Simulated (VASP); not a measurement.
PmSe:

```
Pm Se
1.0
     0.00000    3.22319    3.22319
     3.22319    0.00000    3.22319
     3.22319    3.22319    0.00000
Pm Se
1 1
Direct
  0.00000 0.00000 0.00000
  0.25000 0.25000 0.25000
```

The cell comes from a database or a generator and needn't be the stable form of this composition.

Base run:

| Quantity | Value |
| --- | --- |
| Program | VASP 6.6.1 |
| Functional | LDA |
| Potentials or basis | VASP PAW PBE potentials, release 64 (Pm, Se) |
| Cutoff | 520 eV |
| k mesh | 5 × 5 × 5 |
| Occupations | gaussian, width 0.05 eV |
| Spin | collinear spin, ferromagnetic start |
| Starting moments | [4.0, 0.0] μB |
| Hubbard terms | Pm f U = 4 eV |

Its results: band gap on the k mesh none (metal or under the smearing width); pressure 2.5 GPa; net moment 4.91 μB per cell; site moments Pm +4.48; Se -0.04 μB.

Question: The run is repeated on the same cell with these changes: spin from collinear spin, ferromagnetic start to collinear spin, zero start; further incar settings from ALGO = Normal; EDIFF = 1e-06 to ALGO = Normal; EDIFF = 1e-07. What comes out?

Answer: Band gap on the k mesh none (metal or under the smearing width); pressure 2.1 GPa; net moment -4.87 μB per cell; site moments Pm -4.43; Se +0.04 μB.

Caveats: the magnetic or orbital state may not be the lowest; the PAW data sets were made with another functional, which shifts forces and pressure a little; spin-orbit coupling is left out, which moves the levels of the heavy elements.

Timing: of two timed runs behind this (LDA+U single point; inputs of 2 atoms), the shorter took 61 s of wall time and the longer 85 s, on one MPI rank of Intel Xeon Platinum 8375C (Ice Lake). Launch command: `mpirun -np 1 vasp_std > vasp.out`. The hosts were shared, so the times are rough.

A second look at the settings:

The output of one of the VASP runs behind these results (PmSe, LDA+U, 5×5×5 mesh) holds a warning:

```
Your highest band is occupied at some k-points! Unless you are
performing a calculation for an insulator or semiconductor, without
unoccupied bands, you have included TOO FEW BANDS!! Please increase
the parameter NBANDS in file INCAR to ensure that the highest band
is unoccupied at all k-points. It is always recommended to include
a few unoccupied bands to accelerate the convergence of
molecular-dynamics runs (even for insulators or semiconductors),
since the presence of unoccupied bands improves wavefunction
prediction and helps to suppress 'band-crossings'.
```

With 14 bands the highest one wasn't always empty. A run without an empty band can't tell whether further states should be occupied, and if they should, its results are off.

The run was repeated with this line in the INCAR, all else as before:

```
NBANDS = 20
```

The warning no longer appears.

|  | first run | second run |
| --- | --- | --- |
| energy per atom, σ → 0 (eV) | -6.8970 | -6.7669 |
| pressure (GPa) | 2.08 | 2.55 |
| size of the cell's net moment (μB) | 4.87 | 4.91 |

With the change the energy per atom rises by 0.1301 eV and the pressure rises by 0.47 GPa. The second run ends at a higher free energy than the first, so it may have settled in another state. The other settings and the input cell are as before, and weren't tested.

Both runs used VASP 6.6.1, the later one in a build with local bug fixes that don't change this comparison. The second took 48 s on one core of an Intel Xeon 6975P-C, on a shared host.
